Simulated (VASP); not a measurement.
# Vibrations of MoS2: a test of the settings, part 2 of 3

How far do the zone-centre frequencies of MoS2 depend on the numerical settings? The starting structure is a measured crystal structure from the Crystallography Open Database.

VASP 6.6.1.

The database entry behind the starting cell differs from later determinations by our own check (about 0.3 % long), so it need not match the best structure at ambient conditions.

## Step 2: Reference modes (continued)

Level of this step: LDA; plane waves and PAW (Mo_sv, S) (VASP).

Parts of OUTCAR (step 2):

```text
ion  position               nearest neighbor table
   1  0.667  0.333  0.750-   4 2.38   6 2.38   4 2.38   6 2.38   4 2.38   6 2.38
   2  0.333  0.667  0.250-   3 2.38   5 2.38   3 2.38   5 2.38   3 2.38   5 2.38
   3  0.667  0.333  0.379-   2 2.38   2 2.38   2 2.38
   4  0.333  0.667  0.879-   1 2.38   1 2.38   1 2.38
   5  0.667  0.333  0.121-   2 2.38   2 2.38   2 2.38
   6  0.333  0.667  0.621-   1 2.38   1 2.38   1 2.38

  LATTYP: Found a hexagonal cell.
 ALAT       =     3.1228966759
 C/A-ratio  =     3.8629513858

 Subroutine GETGRP returns: Found 24 space group operations
 (whereof 12 operations were pure point group operations)

The static configuration has the point symmetry D_3d.
 The point group associated with its full space group is D_6h.

 Found     20 irreducible k-points:

   k-points           NKPTS =     20   k-points in BZ     NKDIM =     20   number of bands    NBANDS=     32

   dimension x,y,z NGX =    24 NGY =   24 NGZ =   84
   dimension x,y,z NGXF=    48 NGYF=   48 NGZF=  168

   ENCUT  =  450.0 eV  33.07 Ry    5.75 a.u.   5.40  5.40 20.87*2*pi/ulx,y,z

   NELECT =      52.0000    total number of electrons

 k-points in reciprocal lattice and weights: Automatic mesh
   0.00000000  0.00000000  0.00000000       0.008
   0.12500000  0.00000000  0.00000000       0.047
   0.25000000  0.00000000  0.00000000       0.047
   0.37500000  0.00000000  0.00000000       0.047
   0.50000000  0.00000000  0.00000000       0.023
   0.12500000  0.12500000  0.00000000       0.047
   0.25000000  0.12500000  0.00000000       0.094
   0.37500000  0.12500000  0.00000000       0.094
   0.25000000  0.25000000  0.00000000       0.047
[...]
0.25000000  0.25000000  0.50000000       0.047
   0.37500000  0.25000000  0.50000000       0.047

 average (electrostatic) potential at core
       1 -74.1444       2 -74.1444       3 -84.3637       4 -84.3637       5 -84.3637
       6 -84.3637

  Total        0.0007037      0.0007037     -0.0117239     -0.0000000      0.0000000      0.0000000
  in kB        0.0110656      0.0110656     -0.1843572     -0.0000000      0.0000000      0.0000000
  external PRESSURE =      -0.0540754 kB  Pullay stress =       0.0000000 kB

  energy-cutoff  :      450.00
  volume of cell :      101.89
      direct lattice vectors                 reciprocal lattice vectors
     3.122896676  0.000000000  0.000000000     0.320215525  0.184876520  0.000000000
    -1.561448338  2.704507855  0.000000000     0.000000000  0.369753040  0.000000000
     0.000000000  0.000000000 12.063598042     0.000000000  0.000000000  0.082894009

 POSITION                                       TOTAL-FORCE (eV/Angst)
 -----------------------------------------------------------------------------------
      1.56145      0.90150      9.04770         0.000000     -0.000000      0.000000
     -0.00000      1.80301      3.01590        -0.000000      0.000000      0.000000
      1.56145      0.90150      4.57040        -0.000000     -0.000000      0.001963
     -0.00000      1.80301     10.60220         0.000000      0.000000      0.001963
      1.56145      0.90150      1.46139         0.000000     -0.000000     -0.001963
     -0.00000      1.80301      7.49319        -0.000000      0.000000     -0.001963
 -----------------------------------------------------------------------------------
    total drift:                               -0.000000      0.000000     -0.000000

 MACROSCOPIC STATIC DIELECTRIC TENSOR (including local field effects in DFT)
 ------------------------------------------------------
          15.452997    -0.000000     0.000000
          -0.000000    15.452997     0.000000
           0.000000    -0.000000     7.476766
 ------------------------------------------------------

 PIEZOELECTRIC TENSOR (including local field effects)  for field in x, y, z        (C/m^2)
          XX          YY          ZZ          XY          YZ          ZX
  --------------------------------------------------------------------------------
  x     0.00000     0.00000     0.00000     0.00000     0.00000     0.00000
  y     0.00000     0.00000     0.00000     0.00000     0.00000     0.00000
  z     0.00000     0.00000     0.00000     0.00000     0.00000     0.00000

 BORN EFFECTIVE CHARGES (including local field effects) (in |e|, cummulative output)
 ---------------------------------------------------------------------------------
 ion    1
    1    -1.12813     0.00000     0.00000
    2     0.00000    -1.12813    -0.00000
    3    -0.00000     0.00000    -0.79755
 ion    2
    1    -1.12813     0.00000     0.00000
    2     0.00000    -1.12813    -0.00000
    3    -0.00000     0.00000    -0.79755
 ion    3
    1     0.56407    -0.00000    -0.00000
    2    -0.00000     0.56407     0.00000
    3     0.00000    -0.00000     0.39878
 ion    4
    1     0.56407    -0.00000     0.00000
    2    -0.00000     0.56407    -0.00000
    3    -0.00000     0.00000     0.39878
 ion    5
    1     0.56407    -0.00000     0.00000
    2    -0.00000     0.56407    -0.00000
    3     0.00000     0.00000     0.39878
 ion    6
    1     0.56407    -0.00000    -0.00000
    2    -0.00000     0.56407     0.00000
    3     0.00000    -0.00000     0.39878

 Eigenvectors and eigenvalues of the dynamical matrix
 ----------------------------------------------------

   1 f  =   14.265841 THz    89.634922 2PiTHz  475.857231 cm-1    58.998751 meV
             X         Y         Z           dx          dy          dz
      1.561448  0.901503  9.047699    -0.000000    0.000000   -0.441663
     -0.000000  1.803005  3.015900     0.000000   -0.000000    0.441663
      1.561448  0.901503  4.570404    -0.000000    0.000000   -0.390470
     -0.000000  1.803005 10.602203     0.000000   -0.000000    0.390470
      1.561448  0.901503  1.461395    -0.000000    0.000000   -0.390470
     -0.000000  1.803005  7.493194     0.000000   -0.000000    0.390470

   2 f  =   14.114639 THz    88.684889 2PiTHz  470.813662 cm-1    58.373428 meV
             X         Y         Z           dx          dy          dz
      1.561448  0.901503  9.047699     0.000000   -0.000000    0.447600
     -0.000000  1.803005  3.015900     0.000000   -0.000000    0.447600
      1.561448  0.901503  4.570404    -0.000000    0.000000   -0.387075
     -0.000000  1.803005 10.602203    -0.000000    0.000000   -0.387075
      1.561448  0.901503  1.461395    -0.000000    0.000000   -0.387075
     -0.000000  1.803005  7.493194    -0.000000    0.000000   -0.387075

   3 f  =   12.381681 THz    77.796398 2PiTHz  413.008430 cm-1    51.206496 meV
             X         Y         Z           dx          dy          dz
      1.561448  0.901503  9.047699     0.000000   -0.000000    0.000000
     -0.000000  1.803005  3.015900     0.000000    0.000000   -0.000000
      1.561448  0.901503  4.570404    -0.000000   -0.000000   -0.500000
     -0.000000  1.803005 10.602203    -0.000000    0.000000   -0.500000
      1.561448  0.901503  1.461395    -0.000000   -0.000000    0.500000
     -0.000000  1.803005  7.493194    -0.000000    0.000000    0.500000

   4 f  =   12.252896 THz    76.987213 2PiTHz  408.712600 cm-1    50.673881 meV
             X         Y         Z           dx          dy          dz
      1.561448  0.901503  9.047699     0.000000   -0.000000    0.000000
     -0.000000  1.803005  3.015900    -0.000000   -0.000000   -0.000000
      1.561448  0.901503  4.570404     0.000000    0.000000    0.500000
     -0.000000  1.803005 10.602203    -0.000000    0.000000   -0.500000
      1.561448  0.901503  1.461395     0.000000    0.000000   -0.500000
     -0.000000  1.803005  7.493194    -0.000000    0.000000    0.500000

   5 f  =   11.651408 THz    73.207955 2PiTHz  388.649133 cm-1    48.186330 meV
             X         Y         Z           dx          dy          dz
      1.561448  0.901503  9.047699    -0.127652    0.429192    0.000000
     -0.000000  1.803005  3.015900    -0.127652    0.429192   -0.000000
      1.561448  0.901503  4.570404     0.110319   -0.370917   -0.000000
     -0.000000  1.803005 10.602203     0.110319   -0.370917   -0.000000
      1.561448  0.901503  1.461395     0.110319   -0.370917   -0.000000
     -0.000000  1.803005  7.493194     0.110319   -0.370917    0.000000

   6 f  =   11.651408 THz    73.207955 2PiTHz  388.649133 cm-1    48.186330 meV
             X         Y         Z           dx          dy          dz
      1.561448  0.901503  9.047699     0.429192    0.127652   -0.000000
     -0.000000  1.803005  3.015900     0.429192    0.127652    0.000000
      1.561448  0.901503  4.570404    -0.370917   -0.110319    0.000000
     -0.000000  1.803005 10.602203    -0.370917   -0.110319    0.000000
      1.561448  0.901503  1.461395    -0.370917   -0.110319   -0.000000
     -0.000000  1.803005  7.493194    -0.370917   -0.110319   -0.000000

   7 f  =   11.637305 THz    73.119344 2PiTHz  388.178713 cm-1    48.128005 meV
             X         Y         Z           dx          dy          dz
      1.561448  0.901503  9.047699    -0.127293    0.427985    0.000000
     -0.000000  1.803005  3.015900     0.127293   -0.427985    0.000000
      1.561448  0.901503  4.570404    -0.110527    0.371613    0.000000
     -0.000000  1.803005 10.602203     0.110527   -0.371613   -0.000000
      1.561448  0.901503  1.461395    -0.110527    0.371613   -0.000000
     -0.000000  1.803005  7.493194     0.110527   -0.371613    0.000000

   8 f  =   11.637305 THz    73.119344 2PiTHz  388.178713 cm-1    48.128005 meV
             X         Y         Z           dx          dy          dz
      1.561448  0.901503  9.047699    -0.427985   -0.127293    0.000000
     -0.000000  1.803005  3.015900     0.427985    0.127293   -0.000000
      1.561448  0.901503  4.570404    -0.371613   -0.110527    0.000000
     -0.000000  1.803005 10.602203     0.371613    0.110527   -0.000000
      1.561448  0.901503  1.461395    -0.371613   -0.110527   -0.000000
     -0.000000  1.803005  7.493194     0.371613    0.110527    0.000000

   9 f  =    8.713584 THz    54.749064 2PiTHz  290.653882 cm-1    36.036472 meV
             X         Y         Z           dx          dy          dz
      1.561448  0.901503  9.047699     0.000000   -0.000000   -0.000000
     -0.000000  1.803005  3.015900     0.000000    0.000000   -0.000000
      1.561448  0.901503  4.570404     0.142538   -0.479252   -0.000000
     -0.000000  1.803005 10.602203     0.142538   -0.479252    0.000000
      1.561448  0.901503  1.461395    -0.142538    0.479252    0.000000
     -0.000000  1.803005  7.493194    -0.142538    0.479252   -0.000000

  10 f  =    8.713584 THz    54.749064 2PiTHz  290.653882 cm-1    36.036472 meV
             X         Y         Z           dx          dy          dz
      1.561448  0.901503  9.047699    -0.000000   -0.000000    0.000000
     -0.000000  1.803005  3.015900    -0.000000    0.000000   -0.000000
      1.561448  0.901503  4.570404    -0.479252   -0.142538   -0.000000
     -0.000000  1.803005 10.602203    -0.479252   -0.142538   -0.000000
      1.561448  0.901503  1.461395     0.479252    0.142538    0.000000
     -0.000000  1.803005  7.493194     0.479252    0.142538    0.000000

  11 f  =    8.615714 THz    54.134125 2PiTHz  287.389272 cm-1    35.631712 meV
             X         Y         Z           dx          dy          dz
      1.561448  0.901503  9.047699     0.000000   -0.000000   -0.000000
     -0.000000  1.803005  3.015900    -0.000000   -0.000000    0.000000
      1.561448  0.901503  4.570404    -0.142539    0.479252    0.000000
     -0.000000  1.803005 10.602203     0.142539   -0.479252    0.000000
      1.561448  0.901503  1.461395     0.142539   -0.479252   -0.000000
     -0.000000  1.803005  7.493194    -0.142539    0.479252   -0.000000

  12 f  =    8.615714 THz    54.134125 2PiTHz  287.389272 cm-1    35.631712 meV
             X         Y         Z           dx          dy          dz
      1.561448  0.901503  9.047699    -0.000000    0.000000    0.000000
     -0.000000  1.803005  3.015900     0.000000   -0.000000    0.000000
      1.561448  0.901503  4.570404     0.479252    0.142539    0.000000
     -0.000000  1.803005 10.602203    -0.479252   -0.142539   -0.000000
      1.561448  0.901503  1.461395    -0.479252   -0.142539   -0.000000
     -0.000000  1.803005  7.493194     0.479252    0.142539    0.000000

  13 f  =    1.653876 THz    10.391609 2PiTHz   55.167364 cm-1     6.839878 meV
             X         Y         Z           dx          dy          dz
      1.561448  0.901503  9.047699     0.000000   -0.000000    0.552209
     -0.000000  1.803005  3.015900    -0.000000   -0.000000   -0.552209
      1.561448  0.901503  4.570404    -0.000000   -0.000000   -0.312303
     -0.000000  1.803005 10.602203     0.000000   -0.000000    0.312303
      1.561448  0.901503  1.461395    -0.000000   -0.000000   -0.312303
     -0.000000  1.803005  7.493194     0.000000   -0.000000    0.312303
    [... 43 further lines ...]
      1.561448  0.901503  1.461395     0.310830    0.060289   -0.000000
     -0.000000  1.803005  7.493194     0.310830    0.060289   -0.000000

 MACROSCOPIC STATIC DIELECTRIC TENSOR IONIC CONTRIBUTION
 ------------------------------------------------------
           0.211645    -0.000000     0.000000
          -0.000000     0.211645    -0.000000
           0.000000    -0.000000     0.072106
 ------------------------------------------------------

 ELASTIC MODULI CONTR FROM IONIC RELAXATION (kBar)
 Direction    XX          YY          ZZ          XY          YZ          ZX
 --------------------------------------------------------------------------------
 XX        -435.9730   -275.7951   -976.7139      0.0000      0.0000      0.0000
 YY        -275.7951   -435.9730   -976.7139      0.0000      0.0000      0.0000
 ZZ        -976.7139   -976.7139  -2680.5643      0.0000      0.0000      0.0000
 XY           0.0000      0.0000      0.0000    -80.0889     -0.0000      0.0000
 YZ          -0.0000      0.0000      0.0000     -0.0000  -1454.1420      0.0000
 ZX           0.0000      0.0000      0.0000      0.0000      0.0000  -1151.4449
 --------------------------------------------------------------------------------

 PIEZOELECTRIC TENSOR IONIC CONTR  for field in x, y, z        (C/m^2)
          XX          YY          ZZ          XY          YZ          ZX
  --------------------------------------------------------------------------------
  x     0.00000    -0.00000    -0.00000    -0.00000    -0.00000    -0.00000
  y    -0.00000     0.00000     0.00000     0.00000    -0.00000     0.00000
  z    -0.00000    -0.00000     0.00000     0.00000    -0.00000     0.00000
```

Energies printed during the response cycles are not total energies of the cell.

Reference: the zone-centre modes are B1g (2) 475.9, A2u 470.8, A1g 413.0, B2u 408.7, E1g 290.7, E2u 287.4, B1g (1) 55.2, E2g 36.2 cm⁻¹ (levels within 1 cm⁻¹ of another are left out).

## Step 3: Modes with a 4×4×1 mesh

Against step 2 the input has a 4×4×1 mesh (also changed: KPAR).

Input file INCAR:

```
SYSTEM = MoS2
PREC = Accurate
ENCUT = 450
EDIFF = 1E-08
NELM = 100
ISMEAR = 0
SIGMA = 0.03
LREAL = .FALSE.
ALGO = Normal
GGA = CA
NBANDS = 32
LORBIT = 11
LWAVE = .FALSE.
LCHARG = .FALSE.
KPAR = 2
IBRION = 8
LEPSILON = .TRUE.
ISIF = 2
```

Input file POSCAR:

```
MoS2
1.0
    3.1228966759      0.0000000000      0.0000000000
   -1.5614483380      2.7045078548      0.0000000000
    0.0000000000      0.0000000000     12.0635980418
Mo S
2 4
Direct
    0.6666666667      0.3333333333      0.7500000000
    0.3333333333      0.6666666667      0.2500000000
    0.6666666667      0.3333333333      0.3788591205
    0.3333333333      0.6666666667      0.8788591205
    0.6666666667      0.3333333333      0.1211408795
    0.3333333333      0.6666666667      0.6211408795
```

Input file KPOINTS:

```
Automatic mesh
0
Gamma
4 4 1
0 0 0
```

Potentials, in the order of the species: Mo_sv and S (LDA family, release 64).

Command:

```
$ mpirun -np 4 vasp_std
```

The program printed:

```text
[banner, memory and clock lines left out]
running    4 mpi-ranks, on    1 nodes
[...]
LDA part: xc-table for (Slater(with rela. corr.)+CA(PZ))
 , standard interpolation
 POSCAR, INCAR and KPOINTS ok, starting setup
[...]
entering main loop
       N       E                     dE             d eps       ncg     rms          rms(c)
DAV:   1     0.430758535480E+03    0.43076E+03   -0.27048E+04   288   0.138E+03
DAV:   2    -0.260484768496E+02   -0.45681E+03   -0.44383E+03   304   0.392E+02
DAV:   3    -0.513061321853E+02   -0.25258E+02   -0.25060E+02   320   0.788E+01
DAV:   4    -0.518479336860E+02   -0.54180E+00   -0.54021E+00   304   0.119E+01
[...]
DAV:  15    -0.490379501111E+02   -0.51148E-07   -0.84120E-07   336   0.535E-03    0.179E-03
DAV:  16    -0.490379500802E+02    0.30829E-07   -0.19608E-07   336   0.274E-03    0.613E-04
DAV:  17    -0.490379500811E+02   -0.84128E-09   -0.14874E-08   232   0.680E-04
   1 F= -.49037950E+02 E0= -.49037950E+02  d E =-.527620E-54
[...]
RMM:  13    -0.909507103147E-01   -0.92775E-08    0.37038E-08  1221   0.262E-05    0.158E-06
 first order change of Fermi-energy   0.85059E-02
 force on displaced ion       3 direction 1 : -10.351  -0.003  -0.000
 Born effective charge ion    3 direction 1 :   0.795   0.000   0.000
 Linear response progress:
  Degree of freedom:   4/  4
       N       E                     dE             d eps       ncg     rms          rms(c)
RMM:   1    -0.171310374433E+00   -0.17131E+00   -0.15373E-01   614   0.165E+00
RMM:   2    -0.148452554052E+00    0.22858E-01   -0.15317E-02   404   0.514E-01    0.386E-01
RMM:   3    -0.148469209660E+00   -0.16656E-04   -0.15357E-03   415   0.142E-01    0.255E-01
RMM:   4    -0.148657992826E+00   -0.18878E-03   -0.17789E-04   404   0.765E-02    0.348E-02
[...]
RMM:  17    -0.148694694766E+00   -0.17137E-08   -0.40409E-07   413   0.274E-05    0.194E-07
RMM:  18    -0.148694693548E+00    0.12179E-08   -0.31520E-07   400   0.274E-05    0.111E-07
RMM:  19    -0.148694672002E+00    0.21547E-07   -0.34887E-07   408   0.274E-05    0.446E-08
 first order change of Fermi-energy  -0.12108E+01
 force on displaced ion       3 direction 3 :   0.000  -0.000 -18.116
 Born effective charge ion    3 direction 3 :   0.000   0.000   0.015
 Born effective charges drift removed
 Linear response finished
```

Run time: 68 s. Hardware: 4 MPI ranks of AMD EPYC 9R14 (Zen 4), shared host; peak memory 0.79 GiB; 4.5 min of CPU time.

Parts of OUTCAR (step 3):

```text
  Total       -0.3234956     -0.3234956      0.1299206      0.0000000      0.0000000     -0.0000000
  in kB       -5.0869351     -5.0869351      2.0429883      0.0000000      0.0000000     -0.0000000
  external PRESSURE =      -2.7102940 kB  Pullay stress =       0.0000000 kB

 POSITION                                       TOTAL-FORCE (eV/Angst)
 -----------------------------------------------------------------------------------
      1.56145      0.90150      9.04770        -0.000000      0.000000      0.000000
     -0.00000      1.80301      3.01590         0.000000     -0.000000      0.000000
      1.56145      0.90150      4.57040        -0.000000     -0.000000     -0.075873
     -0.00000      1.80301     10.60220         0.000000     -0.000000     -0.075873
      1.56145      0.90150      1.46139        -0.000000      0.000000      0.075873
     -0.00000      1.80301      7.49319         0.000000      0.000000      0.075873
 -----------------------------------------------------------------------------------
    total drift:                               -0.000000      0.000000     -0.000000

 MACROSCOPIC STATIC DIELECTRIC TENSOR (including local field effects in DFT)
 ------------------------------------------------------
          13.051486    -0.000000    -0.000000
          -0.000000    13.051486     0.000000
          -0.000000     0.000000     8.397505
 ------------------------------------------------------

 MACROSCOPIC STATIC DIELECTRIC TENSOR IONIC CONTRIBUTION
 ------------------------------------------------------
           0.249159    -0.000000    -0.000000
          -0.000000     0.249159     0.000000
          -0.000000     0.000000     0.015654
 ------------------------------------------------------

[... 1 part as in an earlier step ...]

[... 1 further part left out ...]
```

With a 4×4×1 mesh the compared modes are at the top B1g (2) 473.6, A2u 471.8 cm⁻¹, at the bottom B1g (1) 54.8, E2g 34.9 cm⁻¹, with 4 more of the listed ones between; the largest shift among the levels compared is +5.7 cm⁻¹, in A1g, from the reference.

## Correction: too coarse a k mesh for the dielectric tensor

The dielectric tensor of the phonon run in step 3 comes from a 4×4×1 mesh. It converges far more slowly with the k mesh than the energy does, because the transitions with the least energy weigh most and often lie in a small part of the zone. VASP doesn't warn of that, so only denser meshes can show it.

The rerun has a denser mesh (without the modes, to save time). It turns LASPH on too, which matters little in the LDA. Changes to INCAR:

```diff
-IBRION = 8
+LASPH = .TRUE.
```

KPOINTS:

```
Automatic mesh
0
Gamma
12 12 3
0 0 0
```

The runs side by side:

| run | k mesh | ε∞ xx | ε∞ zz | wall time |
| --- | --- | --- | --- | --- |
| first run | 4×4×1 | 13.051 | 8.398 | 68 s |
| the same again | 4×4×1 | 13.051 | 8.398 | 98 s |
| test | 6×6×2 | 15.719 | 7.510 | 2.4 min |
| test | 8×8×2 | 15.453 | 7.477 | 3.7 min |
| rerun | 12×12×3 | 15.410 | 7.409 | 5.8 min |

The last two rows agree within 0.068 in ε∞, so these results are converged in this setting to about that. The first run was on 4 MPI ranks of AMD EPYC 9R14 (Zen 4), shared host. The new runs used another build of VASP 6.6.1, on 16 MPI ranks of AMD EPYC (Zen 4) in a virtual machine, shared host.

The same test was made on these other runs of the study:

| run | quantity | first | rerun | wall time, on various hosts |
| --- | --- | --- | --- | --- |
| LDA phonon run, 8×8×2 mesh, rerun on 16×16×4, with LASPH turned on too | ε∞ xx | 15.453 | 15.401 | 5.6 min (4 ranks) → 4.3 min (16 ranks) |
|  | ε∞ zz | 7.477 | 7.405 |  |

ε∞ xx goes from 13.051 to 15.410 (+18.1 %) and ε∞ zz goes from 8.398 to 7.409 (-11.8 %). These values supersede the first ones. Other numbers and conclusions that rest on the first run may be off too.

(Part 2 of 3 ends here.)

[Lines on the potential files, build, host, timing and source positions are cut from VASP's logs without a mark.]

[Logs are printed without paths, hosts, clocks, repeated set-up lines and the standing remarks that a program may print on its own settings, such as how far it seeks lower states.]

[Hosts, paths, dates, database ids (printed as entryN), source tags and the programs' standing remarks are cut or masked in the printed files.]
